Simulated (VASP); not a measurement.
# 2 units of BaHfO3 (001), HfO2 faces on Al(100): relaxation and electronic structure, part 4 of 4

How does 2 units of BaHfO3 (001), HfO2 faces on Al(100) behave as a surface?

VASP 6.6.1; PBEsol; plane waves and PAW (Al, Hf, O, Ba_sv).

So far. Step 3 (Vacuum level and density of states): The vacuum level lies 2.56 eV above the Fermi level at the upper face; the two faces differ by 1.88 eV, the step that the slab's dipole of -0.181 e·Å makes. Step 4 (The slab in a field, field -0.1): Energy at zero smearing: -151.28425 eV.

### Step 5. The slab in a field, field 0.1

Contents of INCAR:

```
SYSTEM = Ba2Hf3Al8O8
PREC = Normal
ENCUT = 400
EDIFF = 1E-06
NELM = 120
ISMEAR = -1
SIGMA = 0.1
LREAL = Auto
ALGO = Fast
GGA = PS
NBANDS = 73
LORBIT = 11
LWAVE = .FALSE.
LCHARG = .FALSE.
KPAR = 4
IDIPOL = 3
LDIPOL = .TRUE.
DIPOL = 0.5 0.5 0.514
EFIELD = 0.1
LVHAR = .TRUE.
```

Contents of POSCAR:

```
Ba2Hf3Al8O8
1.0
    4.1700000000      0.0000000000      0.0000000000
    0.0000000000      4.1700000000      0.0000000000
    0.0000000000      0.0000000000     34.2747367139
Al Hf O Ba
8 3 8 2
Direct
    0.0000000000      0.5000000000      0.2605899480
    0.5000000000      0.0000000000      0.2618688757
    0.0000000000      0.0000000000      0.3195867393
    0.5000000000      0.5000000000      0.3195867393
    0.0000000000      0.5000000000      0.3781519970
    0.5000000000      0.0000000000      0.3771087027
    0.0000000000      0.0000000000      0.4365988888
    0.5000000000      0.5000000000      0.4365988888
    0.5000000000      0.0000000000      0.4956344471
    0.5000000000      0.0000000000      0.6157033143
    0.5000000000      0.0000000000      0.7339512752
    0.0000000000      0.0000000000      0.4958784867
    0.5000000000      0.5000000000      0.4958784867
    0.5000000000      0.0000000000      0.5557610501
    0.0000000000      0.0000000000      0.6158585352
    0.5000000000      0.5000000000      0.6158585352
    0.5000000000      0.0000000000      0.6769027809
    0.0000000000      0.0000000000      0.7355159418
    0.5000000000      0.5000000000      0.7355159418
    0.0000000000      0.5000000000      0.5559758042
    0.0000000000      0.5000000000      0.6795305544
```

Contents of KPOINTS:

```
Automatic mesh
0
Gamma
8 8 1
0 0 0
```

Potentials, in the order of the species: Al, Hf, O and Ba_sv (PBE family, release 64).

Launch:

```sh
> mpirun -np 4 vasp_std
```

The log of the run:

```text
[... set-up lines as in an earlier step ...]
 entering main loop
       N       E                     dE             d eps       ncg     rms          rms(c)
DAV:   1     0.675705459836E+03    0.67571E+03   -0.38218E+04  2278   0.957E+02
DAV:   2    -0.653207863806E+02   -0.74103E+03   -0.70867E+03  2882   0.247E+02
DAV:   3    -0.167132770288E+03   -0.10181E+03   -0.10065E+03  2860   0.979E+01
[... 16 lines left out ...]
RMM:  20    -0.151319236590E+03    0.15601E-03   -0.10839E-02  3500   0.192E-01    0.869E-02
RMM:  21    -0.151319675611E+03   -0.43902E-03   -0.29508E-03  3618   0.104E-01    0.520E-02
RMM:  22    -0.151320068770E+03   -0.39316E-03   -0.97658E-04  3575   0.631E-02    0.384E-02
RMM:  23    -0.151319075063E+03    0.99371E-03   -0.80761E-04  3287   0.598E-02    0.255E-02
RMM:  24    -0.151319128321E+03   -0.53259E-04   -0.42312E-04  3438   0.407E-02    0.276E-02
RMM:  25    -0.151318934952E+03    0.19337E-03   -0.25403E-04  3371   0.324E-02    0.159E-02
RMM:  26    -0.151318982588E+03   -0.47637E-04   -0.13323E-04  3332   0.235E-02    0.987E-03
RMM:  27    -0.151318991905E+03   -0.93170E-05   -0.49804E-05  3375   0.138E-02    0.710E-03
RMM:  28    -0.151319000568E+03   -0.86625E-05   -0.43398E-05  3146   0.123E-02    0.290E-03
RMM:  29    -0.151319014118E+03   -0.13551E-04   -0.19565E-05  2975   0.813E-03    0.180E-03
RMM:  30    -0.151319022523E+03   -0.84048E-05   -0.67058E-06  2158   0.425E-03    0.146E-03
RMM:  31    -0.151319028683E+03   -0.61595E-05   -0.51263E-06  2114   0.367E-03    0.106E-03
RMM:  32    -0.151319032074E+03   -0.33913E-05   -0.50656E-06  1925   0.312E-03    0.879E-04
RMM:  33    -0.151319034464E+03   -0.23901E-05   -0.34846E-06  1837   0.271E-03    0.538E-04
RMM:  34    -0.151319035534E+03   -0.10695E-05   -0.36737E-06  1730   0.238E-03    0.334E-04
RMM:  35    -0.151319036151E+03   -0.61731E-06   -0.27985E-06  1724   0.221E-03
   1 F= -.15131904E+03 E0= -.15124777E+03  d E =-.142529E+00
```

Elapsed: 2.3 min, on 4 MPI ranks of Intel Xeon 6975P-C (Granite Rapids), shared host; peak memory 1.8 GiB; 9.1 min of CPU time.

From OUTCAR (step 5):

```text
   NELECT =     104.0000    total number of electrons

 dipolmoment           0.000000      0.000000     -0.011513 electrons x Angstroem

 E-fermi :   1.8710

 k-point     1 :       0.0000    0.0000    0.0000
  band No.  band energies     occupation
    ...
     50       0.4870      2.00000
     51       1.0392      1.99951
     52       1.7148      1.65339
     53       1.7699      1.46655
     54       1.7699      1.46655
     55       2.0151      0.38269
     56       2.4082      0.00924
     57       2.6891      0.00056
     58       2.7778      0.00023
     59       2.7778      0.00023
    ...

  Total      -13.2446397    -13.2446397     -4.2238114      0.0000000      0.0000000      0.0000000
  in kB      -35.6044674    -35.6044674    -11.3545221      0.0000000      0.0000000      0.0000000
  external PRESSURE =     -27.5211523 kB  Pullay stress =       0.0000000 kB

 POSITION                                       TOTAL-FORCE (eV/Angst)
 -----------------------------------------------------------------------------------
      0.00000      2.08500      8.93165         0.000000      0.000000     -0.009938
      2.08500      0.00000      8.97549         0.000000      0.000000     -0.021254
      0.00000      0.00000     10.95375         0.000000      0.000000     -0.006044
      2.08500      2.08500     10.95375         0.000000      0.000000     -0.006044
      0.00000      2.08500     12.96106         0.000000      0.000000     -0.001483
      2.08500      0.00000     12.92530         0.000000      0.000000     -0.007084
      0.00000      0.00000     14.96431         0.000000      0.000000     -0.003376
      2.08500      2.08500     14.96431         0.000000      0.000000     -0.003376
      2.08500      0.00000     16.98774         0.000000      0.000000     -0.056351
      2.08500      0.00000     21.10307         0.000000      0.000000     -0.116262
      2.08500      0.00000     25.15599         0.000000      0.000000     -0.077173
      0.00000      0.00000     16.99610         0.000000      0.000000      0.017040
      2.08500      2.08500     16.99610         0.000000      0.000000      0.017040
      2.08500      0.00000     19.04856         0.000000      0.000000      0.079961
      0.00000      0.00000     21.10839         0.000000      0.000000      0.048198
      2.08500      2.08500     21.10839         0.000000      0.000000      0.048198
      2.08500      0.00000     23.20066         0.000000      0.000000      0.060180
      0.00000      0.00000     25.20962         0.000000      0.000000      0.051692
      2.08500      2.08500     25.20962         0.000000      0.000000      0.051692
      0.00000      2.08500     19.05592         0.000000      0.000000     -0.029979
      0.00000      2.08500     23.29073         0.000000      0.000000     -0.035637
 -----------------------------------------------------------------------------------
    total drift:                                0.000000      0.000000      0.002722

  FREE ENERGIE OF THE ION-ELECTRON SYSTEM (eV)
  ---------------------------------------------------
  free  energy   TOTEN  =      -151.3190361509 eV

  energy  without entropy=     -151.1765070729  energy(sigma->0) =     -151.24777161

 vacuum level on the upper side and lower side of the slab         3.505         6.970

[... 9 parts as in an earlier step ...]

[... 8 further parts left out ...]
```

Numbers from this step:

```
electronic cycles       : 35
free energy (TOTEN)     : -151.3190 eV
energy at zero smearing : -151.2478 eV
Fermi energy            : 1.871 eV
dipole moment           : 0, 0, -0.01151 e·Å
```

The planar average of the electrostatic potential oscillates, so the rows of the table below give means over windows of 2.04 Å about each position, cut where the curve ends. Its maxima inside the range that stand out by 2 % of the span (Å: eV): 0.8: 5.10, 10.0: -1.91, 11.9: -1.95, 14.0: -1.88, 16.0: -1.91, 18.1: -2.45, 20.1: -2.48, 22.2: -1.82, 24.2: -3.25, 27.5: 2.27. Its minima: 9.0: -14.0, 10.9: -14.2, 13.0: -14.2, 15.0: -14.1, 17.0: -11.0, 19.1: -8.28, 21.1: -11.0, 23.3: -8.24, 25.2: -10.5.

Zero at the Fermi level. Table of planar average of the electrostatic potential by height; means over each step:

| height (Å) | planar average of the electrostatic potential (eV) |
| --- | --- |
| 1.02 | 4.37 |
| 3.06 | 4.87 |
| 5.10 | 4.66 |
| 7.14 | 3.29 |
| 9.18 | -7.11 |
| 11.22 | -7.39 |
| 13.26 | -7.37 |
| 15.30 | -7.31 |
| 17.34 | -6.08 |
| 19.38 | -5.05 |
| 21.42 | -5.93 |
| 23.46 | -5.22 |
| 25.50 | -4.75 |
| 27.54 | 2.19 |
| 29.58 | 2.10 |
| 31.62 | 1.90 |
| 33.66 | 1.72 |

Force by atom:

| atom | x (eV/Å) | y (eV/Å) | z (eV/Å) | size |
| --- | --- | --- | --- | --- |
| Al1 | 0.000 | 0.000 | -0.010 | 0.010 |
| Al2 | 0.000 | 0.000 | -0.021 | 0.021 |
| Al3 | 0.000 | 0.000 | -0.006 | 0.006 |
| Al4 | 0.000 | 0.000 | -0.006 | 0.006 |
| Al5 | 0.000 | 0.000 | -0.001 | 0.001 |
| Al6 | 0.000 | 0.000 | -0.007 | 0.007 |
| Al7 | 0.000 | 0.000 | -0.003 | 0.003 |
| Al8 | 0.000 | 0.000 | -0.003 | 0.003 |
| Hf9 | 0.000 | 0.000 | -0.056 | 0.056 |
| Hf10 | 0.000 | 0.000 | -0.116 | 0.116 |
| Hf11 | 0.000 | 0.000 | -0.077 | 0.077 |
| O12 | 0.000 | 0.000 | 0.017 | 0.017 |
| O13 | 0.000 | 0.000 | 0.017 | 0.017 |
| O14 | 0.000 | 0.000 | 0.080 | 0.080 |
| O15 | 0.000 | 0.000 | 0.048 | 0.048 |
| O16 | 0.000 | 0.000 | 0.048 | 0.048 |
| O17 | 0.000 | 0.000 | 0.060 | 0.060 |
| O18 | 0.000 | 0.000 | 0.052 | 0.052 |
| O19 | 0.000 | 0.000 | 0.052 | 0.052 |
| Ba20 | 0.000 | 0.000 | -0.030 | 0.030 |
| Ba21 | 0.000 | 0.000 | -0.036 | 0.036 |

Energy at zero smearing: -151.24777 eV.

### Step 6. Putting the energies together

This step: slab, PBEsol; plane waves and PAW (VASP 6.6.1).

This step runs nothing: it gathers the runs above.

Numbers from this step:

- polarisability per area of the slab or monolayer: 1.401 Å

VASP counts both for electrons: a positive EFIELD is a field along -c, and a positive dipole, in electrons times A, points along -c. Field, by row:

| EFIELD (eV/Å) | dipole along z (e Å) | energy change (eV) |
| --- | --- | --- |
| -0.1 | -0.3499 | -0.02669 |
| 0 | -0.181 | 0 |
| 0.1 | -0.01151 | 0.009791 |

The polarisability is the slope of the dipole against the field, as a volume for each unit of area.

### Step 7. Slab, other settings: ENCUT = 700 and MAXMIX = 5

This step: PBEsol; plane waves and PAW (Al, Hf, O, Ba_sv) (VASP 6.6.1).

The run is repeated with some settings moved, to see what they change.

INCAR, as its differences from that of step 5:

```diff
@@ -2,3 +2,3 @@
 PREC = Normal
-ENCUT = 400
+ENCUT = 700
 EDIFF = 1E-06
@@ -18,3 +18,4 @@
 DIPOL = 0.5 0.5 0.514
-EFIELD = 0.1
 LVHAR = .TRUE.
+LVACPOTAV = .TRUE.
+MAXMIX = 5
```

POSCAR is that of step 5.

KPOINTS is that of step 5.

Launch:

```sh
> mpirun -np 4 vasp_std
```

The log of the run:

```text
[... set-up lines as in an earlier step ...]
 entering main loop
       N       E                     dE             d eps       ncg     rms          rms(c)
DAV:   1     0.860540634815E+03    0.86054E+03   -0.49544E+04  2190   0.147E+03
DAV:   2    -0.332446995003E+02   -0.89379E+03   -0.84639E+03  2926   0.282E+02
DAV:   3    -0.164631810572E+03   -0.13139E+03   -0.12993E+03  2740   0.115E+02
DAV:   4    -0.170432509052E+03   -0.58007E+01   -0.57680E+01  3132   0.235E+01
DAV:   5    -0.170643926026E+03   -0.21142E+00   -0.21123E+00  3372   0.397E+00    0.464E+01
RMM:   6    -0.155191445018E+03    0.15452E+02   -0.84090E+01  2738   0.234E+01    0.258E+01
RMM:   7    -0.231777200473E+03   -0.76586E+02   -0.24077E+01  3057   0.962E+00    0.219E+01
RMM:   8    -0.314258348401E+03   -0.82481E+02   -0.97258E+01  3435   0.136E+01    0.556E+01
RMM:   9    -0.165494280368E+03    0.14876E+03   -0.17325E+01  2806   0.898E+00    0.225E+01
RMM:  10    -0.159067364895E+03    0.64269E+01   -0.19597E+01  2905   0.932E+00    0.141E+01
RMM:  11    -0.193798441628E+03   -0.34731E+02   -0.39850E+01  3427   0.137E+01    0.156E+01
RMM:  12    -0.248100514942E+03   -0.54302E+02   -0.51041E+01  3453   0.987E+00    0.512E+01
RMM:  13    -0.153590870785E+03    0.94510E+02   -0.12268E+01  2990   0.728E+00    0.683E+00
RMM:  14    -0.152104072319E+03    0.14868E+01   -0.13816E+00  2986   0.306E+00    0.451E+00
RMM:  15    -0.151799780558E+03    0.30429E+00   -0.12447E+00  3028   0.237E+00    0.268E+00
RMM:  16    -0.155677652253E+03   -0.38779E+01   -0.21413E+00  3148   0.259E+00    0.565E+00
RMM:  17    -0.151516180550E+03    0.41615E+01   -0.83903E-01  2971   0.170E+00    0.175E+00
RMM:  18    -0.151390650696E+03    0.12553E+00   -0.16365E-01  3069   0.963E-01    0.111E+00
RMM:  19    -0.151288167364E+03    0.10248E+00   -0.82358E-02  3008   0.725E-01    0.615E-01
RMM:  20    -0.151230323382E+03    0.57844E-01   -0.86115E-02  3081   0.608E-01    0.379E-01
RMM:  21    -0.151244929227E+03   -0.14606E-01   -0.44051E-02  3328   0.385E-01    0.547E-01
RMM:  22    -0.151219359629E+03    0.25570E-01   -0.72074E-03  3518   0.166E-01    0.351E-01
RMM:  23    -0.151215450040E+03    0.39096E-02   -0.47643E-03  3242   0.141E-01    0.188E-01
RMM:  24    -0.151214293330E+03    0.11567E-02   -0.42741E-03  3301   0.128E-01    0.648E-02
RMM:  25    -0.151214599442E+03   -0.30611E-03   -0.95098E-04  3492   0.619E-02    0.467E-02
WARNING in EDDRMM: call to ZHEGV failed, returncode =   6  3     43
RMM:  26    -0.151215425473E+03   -0.82603E-03   -0.36269E-04  3563   0.330E-02    0.712E-02
RMM:  27    -0.151214928359E+03    0.49711E-03   -0.15460E-04  3430   0.207E-02    0.385E-02
RMM:  28    -0.151215636361E+03   -0.70800E-03   -0.43437E-04  3362   0.439E-02    0.194E-02
RMM:  29    -0.151215956781E+03   -0.32042E-03   -0.16370E-04  3225   0.277E-02    0.174E-02
RMM:  30    -0.151216296767E+03   -0.33999E-03   -0.78409E-05  3192   0.220E-02    0.810E-03
RMM:  31    -0.151216426562E+03   -0.12979E-03   -0.28843E-05  3021   0.990E-03    0.201E-02
RMM:  32    -0.151216378884E+03    0.47678E-04   -0.13769E-05  2754   0.602E-03    0.675E-03
RMM:  33    -0.151216506961E+03   -0.12808E-03   -0.93114E-06  2653   0.801E-03    0.515E-03
RMM:  34    -0.151216651794E+03   -0.14483E-03   -0.18299E-05  2733   0.709E-03    0.374E-03
RMM:  35    -0.151216677901E+03   -0.26107E-04   -0.59351E-06  2364   0.400E-03    0.244E-03
RMM:  36    -0.151216694073E+03   -0.16172E-04   -0.32534E-06  2110   0.271E-03    0.781E-03
RMM:  37    -0.151216687189E+03    0.68847E-05   -0.20145E-06  1915   0.210E-03    0.172E-03
RMM:  38    -0.151216697946E+03   -0.10758E-04   -0.10410E-06  1781   0.177E-03    0.124E-03
RMM:  39    -0.151216715623E+03   -0.17677E-04   -0.11861E-06  1777   0.191E-03    0.692E-04
RMM:  40    -0.151216729212E+03   -0.13589E-04   -0.13651E-06  1716   0.177E-03    0.324E-04
RMM:  41    -0.151216729778E+03   -0.56594E-06   -0.57211E-07  1245   0.116E-03
 [... a notice as in an earlier step ...]

   1 F= -.15121673E+03 E0= -.15114560E+03  d E =-.142251E+00
```

Run time: 6.8 min. Hardware: 4 MPI ranks; peak memory 3.4 GiB.

OUTCAR, selected parts (step 7):

```text
   ENCUT  =  700.0 eV  51.45 Ry    7.17 a.u.   9.00  9.00 73.94*2*pi/ulx,y,z

   NELECT =     104.0000    total number of electrons

 dipolmoment           0.000000      0.000000     -0.180835 electrons x Angstroem

 E-fermi :   1.7855

 k-point     1 :       0.0000    0.0000    0.0000
  band No.  band energies     occupation
    ...
     50       0.4012      2.00000
     51       0.9507      1.99953
     52       1.6280      1.65692
     53       1.6922      1.43551
     54       1.6922      1.43551
     55       1.9293      0.38366
     56       2.3680      0.00589
     57       2.6512      0.00035
     58       2.7741      0.00010
     59       2.7741      0.00010
    ...

  Total       -8.6078776     -8.6078776      0.2516646      0.0000000      0.0000000      0.0000000
  in kB      -23.1398439    -23.1398439      0.6765291      0.0000000      0.0000000      0.0000000
  external PRESSURE =     -15.2010529 kB  Pullay stress =       0.0000000 kB

 POSITION                                       TOTAL-FORCE (eV/Angst)
 -----------------------------------------------------------------------------------
      0.00000      2.08500      8.93165         0.000000      0.000000      0.022969
      2.08500      0.00000      8.97549         0.000000      0.000000     -0.025117
      0.00000      0.00000     10.95375         0.000000      0.000000      0.014048
      2.08500      2.08500     10.95375         0.000000      0.000000      0.014048
      0.00000      2.08500     12.96106         0.000000      0.000000     -0.023157
      2.08500      0.00000     12.92530         0.000000      0.000000     -0.022338
      0.00000      0.00000     14.96431         0.000000      0.000000     -0.047210
      2.08500      2.08500     14.96431         0.000000      0.000000     -0.047210
      2.08500      0.00000     16.98774         0.000000      0.000000      0.007843
      2.08500      0.00000     21.10307         0.000000      0.000000      0.042664
      2.08500      0.00000     25.15599         0.000000      0.000000      0.004570
      0.00000      0.00000     16.99610         0.000000      0.000000     -0.049168
      2.08500      2.08500     16.99610         0.000000      0.000000     -0.049168
      2.08500      0.00000     19.04856         0.000000      0.000000     -0.005698
      0.00000      0.00000     21.10839         0.000000      0.000000      0.043569
      2.08500      2.08500     21.10839         0.000000      0.000000      0.043569
      2.08500      0.00000     23.20066         0.000000      0.000000      0.011380
      0.00000      0.00000     25.20962         0.000000      0.000000      0.021643
      2.08500      2.08500     25.20962         0.000000      0.000000      0.021643
      0.00000      2.08500     19.05592         0.000000      0.000000      0.009094
      0.00000      2.08500     23.29073         0.000000      0.000000      0.012026
 -----------------------------------------------------------------------------------
    total drift:                                0.000000     -0.000000     -0.114217

  FREE ENERGIE OF THE ION-ELECTRON SYSTEM (eV)
  ---------------------------------------------------
  free  energy   TOTEN  =      -151.2167297781 eV

  energy  without entropy=     -151.0744792079  energy(sigma->0) =     -151.14560449

 vacuum level on the upper side and lower side of the slab         4.353         6.236

[... 6 parts as in an earlier step ...]

[... 10 further parts left out ...]
```

MAXMIX acts on the way to self-consistency or on speed; a fully converged result doesn't depend on them, though slow mixing can meet EDIFF with the stress still off.

This step gave:

| Item | Value |
| --- | --- |
| electronic cycles | 41 |
| free energy (TOTEN) | -151.2167 eV |
| energy at zero smearing | -151.1456 eV |
| Fermi energy | 1.786 eV |
| dipole moment | 0, 0, -0.1808 e·Å |
| vacuum levels | 4.353, 6.236 eV |
| work functions of the upper and lower face | 2.567, 4.450 eV |

Settings moved on purpose: ENCUT = 700 and MAXMIX = 5.

Against the run that it repeats, NBANDS also differs.

Side by side:

| quantity | this run | the run it repeats | difference |
| --- | --- | --- | --- |
| energy at zero smearing (eV) | -151.15 | -151.26 | 0.112 |
| free energy (TOTEN) (eV) | -151.22 | -151.33 | 0.112 |
| Fermi energy (eV) | 1.7855 | 1.7828 | 0.00270 |
| electronic cycles | 41 | 37 | 4 |

The total energy moves by 5.3 meV an atom.

### Step 8. What came out

```yaml
work_function_of_the_slab: 2.56 eV
polarisability_per_area_of_the_slab_or_monolayer: 1.40 Å
```

**Reading.** The work function is 2.56 eV at the upper face and 4.44 eV at the lower. The atom that ends on top (O) moved inwards by 0.07 Å, counted from the mean of all atoms. Spin-orbit coupling is left out, which matters for the heavy elements here. The cell in the plane was kept as given and was not relaxed here.

### A check: projectors in real space and LASPH was left off

The input of the single point in step 7 has LREAL = Auto at a cutoff of 700 eV. Projectors in real space are an approximation, made from tables in the data sets that end at a certain wave vector. This cutoff goes past that end. A repeat of the run shows the one line in which VASP says so:

```text
WARNING: PSMAXN for non-local potential too small
```

The input of the same run doesn't set LASPH, which is off by default. Inside the PAW spheres, exchange and correlation then miss part of what the density's non-spherical shape contributes. That usually matters most for d and f shells, such as those of Hf, and VASP doesn't warn of it.

The log of the same run has this warning:

```text
|     Did not find any points to average over, which means that no vacuum     |
|     field-free region was found. Please increase the size of  your cell     |
|     in the dimension of the dipole correction to obtain accurate            |
|     workfunction values.                                                    |
```

Levels are measured from the potential in the vacuum, so it has to be flat there. Widening the vacuum shows whether it was wide enough.

The rerun applies the projectors in reciprocal space, turns LASPH on and has 16 Å more vacuum, with the slab unchanged. Changes to INCAR:

```diff
-LREAL = Auto
+LREAL = .FALSE.
-DIPOL = 0.5 0.5 0.514
+DIPOL = 0.5 0.5 0.511
+LASPH = .TRUE.
```

VASP rounds the bands to 74 for these ranks. Started by `mpirun -np 8 vasp_std`, it ends with:

```text
RMM:  40    -0.151223763386E+03   -0.14417E-04   -0.50763E-06  1689   0.262E-03    0.393E-04
RMM:  41    -0.151223765427E+03   -0.20404E-05   -0.87019E-06  1350   0.215E-03    0.381E-04
RMM:  42    -0.151223765932E+03   -0.50485E-06   -0.47362E-06  1230   0.201E-03
```

The runs side by side:

| run | LREAL | LASPH | cell height (Å) | work function, upper face (eV) | work function, lower face (eV) | wall time |
| --- | --- | --- | --- | --- | --- | --- |
| first run | Auto | off | 34.3 | 2.567 | 4.450 | 6.8 min |
| test | off | on | 42.3 | 2.565 | 4.451 | 6.3 min |
| rerun | off | on | 50.3 | 2.566 | 4.453 | 9.6 min |

The last step of the series changes these results by at most 0.002 eV, which is about how well the rerun is converged in these settings. The rerun's log still has the warning on the vacuum. The rerun's log has the line on PSMAXN too, since the cutoff is the same. The first run was on 4 MPI ranks of Intel Xeon 6975P-C (Granite Rapids), shared host. The new runs used another build of VASP 6.6.1, on 8 MPI ranks of AMD EPYC (Zen 3) in a virtual machine, shared host.

The work function at the upper face goes from 2.567 to 2.566 eV (-0.1 %) and the work function at the lower face goes from 4.450 to 4.453 eV (+0.1 %). The other numbers above are still those of the first settings.

[Lines on the potential files, build, host, timing and source positions are cut from VASP's logs without a mark.]

[Logs are printed without paths, hosts, clocks, repeated set-up lines and the standing remarks that a program may print on its own settings, such as how far it seeks lower states.]

[Hosts, paths, dates, database ids (printed as entryN), source tags and the programs' standing remarks are cut or masked in the printed files.]

[In band tables of VASP the shares of atoms and orbitals are scaled to a sum of 1 inside the atoms' spheres.]

[Runs that stopped without an error message from VASP are left out.]
